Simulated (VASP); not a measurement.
Write the native input for VASP 6.6.1 that does the following.

- Task: evGW quasiparticle levels
- Functional: PBE
- Potentials or basis: VASP PAW PBE potentials, release 64 (Zr_sv_GW, Se_GW)
- Cutoff: 450 eV
- k mesh: 3 × 3 × 2
- Occupations: gaussian, width 0.01 eV
- Spin: no spin polarisation
- Cutoff of the response function: 100
- Frequency points: 64
- Empty bands: 260
- GW scheme: evGW
- GW iterations: 4
- Further INCAR settings: ALGO = EVGW; EDIFF = 1e-08; NBANDS = 272

Crystal: ZrSe2.

```
Zr Se
1.0
     3.79800    0.00000    0.00000
    -1.89900    3.28916    0.00000
     0.00000    0.00000    6.19200
Zr Se
1 2
Direct
  0.00000 0.00000 0.00000
  0.66667 0.33333 0.75000
  0.33333 0.66667 0.25000
```

The input as run:

POSCAR

```
ZrSe2
1.0
    3.7980000000      0.0000000000      0.0000000000
   -1.8990000000      3.2891644836      0.0000000000
    0.0000000000      0.0000000000      6.1920000000
Zr Se
1 2
Direct
    0.0000000000      0.0000000000      0.0000000000
    0.6666666667      0.3333333333      0.7500000000
    0.3333333333      0.6666666667      0.2500000000
```

INCAR.step1

```
ALGO = Fast ; EDIFF = 1E-8
ENCUT = 450 ; GGA = PE
ISMEAR = 0 ; LASPH = True
LCHARG = False ; LREAL = False
LWAVE = True ; NELM = 100
PREC = Accurate ; SIGMA = 0.01
```

INCAR.step2

```
ALGO = Exact ; EDIFF = 1E-8
ENCUT = 450 ; GGA = PE
ISMEAR = 0 ; ISTART = 1
LASPH = True ; LCHARG = False
LOPTICS = True ; LREAL = False
LWAVE = True ; NBANDS = 272
NELM = 1 ; PREC = Accurate
SIGMA = 0.01
```

INCAR.step3

```
ALGO = EVGW ; EDIFF = 1E-8
ENCUT = 450 ; ENCUTGW = 100
GGA = PE ; ISMEAR = 0
ISTART = 1 ; LASPH = True
LCHARG = False ; LREAL = False
LWAVE = False ; NBANDS = 272
NBANDSGW = 20 ; NELMGW = 4
NOMEGA = 64 ; PREC = Accurate
PRECFOCK = Fast ; SIGMA = 0.01
```

KPOINTS

```
k-points
0
Gamma
  3 3 2
```

Potentials or basis: VASP PAW PBE potentials, release 64 (Zr_sv_GW, Se_GW).

Command:

```console
$ cat potpaw_PBE.64/Zr_sv_GW/POTCAR potpaw_PBE.64/Se_GW/POTCAR > POTCAR
$ cp INCAR.step1 INCAR
$ mpirun -np 1 vasp_std > vasp.out
$ cp INCAR.step2 INCAR
$ mpirun -np 1 vasp_std > vasp.out
$ cp INCAR.step3 INCAR
$ mpirun -np 1 vasp_std > vasp.out
```

It gave:

| Item | Value |
| --- | --- |
| Band gap on the k mesh, mean-field level | 0.53 eV, indirect (least direct gap 0.96 eV) |
| Quasiparticle gap | 1.50 eV |
| Least direct quasiparticle gap | 2.13 eV |

Caveat: the k mesh is coarse (spacing up to 0.64 Å⁻¹), so the values aren't converged; screening cutoff and mesh are small and nothing is extrapolated, so the quasiparticle values aren't converged; an odd mesh through Γ misses points on the zone boundary, where band edges often lie.

It took 7.6 min on 1 thread of Intel(R) Xeon(R) Platinum 8488C (Sapphire Rapids) (shared host), peak memory 0.77 GiB.

Checking the settings:

The output of the VASP run above holds a warning:

```
Automatic setting of frequency mesh for GW failed. Frequency mesh
properly not suitable for determining QP energies. Consider
increasing number of kpoints.
```

The frequency grid, with NOMEGA = 64 and OMEGAMAX left to VASP, is too coarse for a Kohn–Sham gap of 0.53 eV. By default VASP stretches the grid to reach the deepest valence level, and Zr_sv_GW holds deep semicore states, so few points are left for the transitions near the gap. The warning speaks of k-points, but it appears when OMEGAMAX/NOMEGA is more than about half the Kohn–Sham gap, and a denser frequency grid ends it on the same k mesh.

The run was repeated with these lines in the INCAR, and nothing else changed:

```
NOMEGA = 128
OMEGAMAX = 30
```

The warning no longer appears. A third run, with NOMEGA = 224, tests whether that is enough.

|  | first run | second run | third run |
| --- | --- | --- | --- |
| quasiparticle gap (eV) | 1.50 | 1.40 | 1.38 |
| least direct quasiparticle gap (eV) | 2.13 | 2.02 | 2.00 |

The coarse grid made the gap 0.10 eV wider than the second run's. Refining further moves it by only 0.02 eV, so about 1.38 eV is the value to keep from these settings. The k mesh, the bands and the response cutoff are unchanged, so this says nothing about their convergence.

All runs used VASP 6.6.1, the later ones in a build with local bug fixes that don't change this comparison. The second took 7.3 min on one core of an Intel Xeon 6975P-C, on a shared host.
